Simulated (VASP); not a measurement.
Crystal: MgO.

```
Mg O
1.0
     0.00000    2.07963    2.07963
     2.07963    0.00000    2.07963
     2.07963    2.07963    0.00000
Mg O
1 1
Direct
  0.00000 0.00000 0.00000
  0.50000 0.50000 0.50000
```

Base run:

```yaml
Program: VASP 6.6.1
Functional: LDA
Potentials_or_basis: VASP PAW LDA potentials, release 64 (Mg_sv, O)
Cutoff: 600 eV
k_mesh: 8 × 8 × 8
Occupations: gaussian, width 0.1 eV
Spin: no spin polarisation
```

Its results: band gap on the k mesh 5.06 eV, direct; pressure 0.4 GPa.

Question: The run is repeated on the same cell with these changes: potentials or basis from VASP PAW LDA potentials, release 64 (Mg_sv, O) to VASP PAW LDA potentials, release 64 (Mg, O); cutoff from 600 eV to 520 eV; further incar settings from ALGO = Normal; EDIFF = 1e-06; NBANDS = 15 to ALGO = Normal; EDIFF = 1e-06; NBANDS = 11; valence electrons from 16 to 8. What comes out?

Answer: Band gap on the k mesh 5.03 eV, direct; pressure -1.7 GPa.

Caveats: the cutoff is under 1.25 times the usual one of these potentials, so pressure, stress and relaxed cells hold a basis-set (Pulay) error (some runs).


A second look at the settings:

A setting needs another look in one of the VASP runs behind these results (MgO, LDA, 8×8×8 mesh, Mg_sv). ENCUT = 600 eV leaves little margin over the default cutoff (ENMAX) of the Mg_sv potential. An incomplete basis shows most in the stress, where it acts as a false pressure (Pulay stress), and so also in a relaxed cell. The usual choice for stresses is about 1.3 times the largest ENMAX.

The run was repeated with this line in the INCAR, and nothing else changed:

```
ENCUT = 650
```

|  | first run | second run |
| --- | --- | --- |
| pressure (GPa) | 0.38 | -0.01 |
| gap on the k mesh (eV) | 5.06 | 5.06 |

With the change the pressure falls by 0.39 GPa. As far as this setting goes, the second run's values are the better ones. The other settings and the input cell are as before, and weren't tested.

Both runs used VASP 6.6.1, the later one in a build with local bug fixes that don't change this comparison. The second took 5 s on one core of an Intel Xeon 6975P-C, on a shared host.

The runs were launched with:

```sh
mpirun -np 1 vasp_std > vasp.out
```
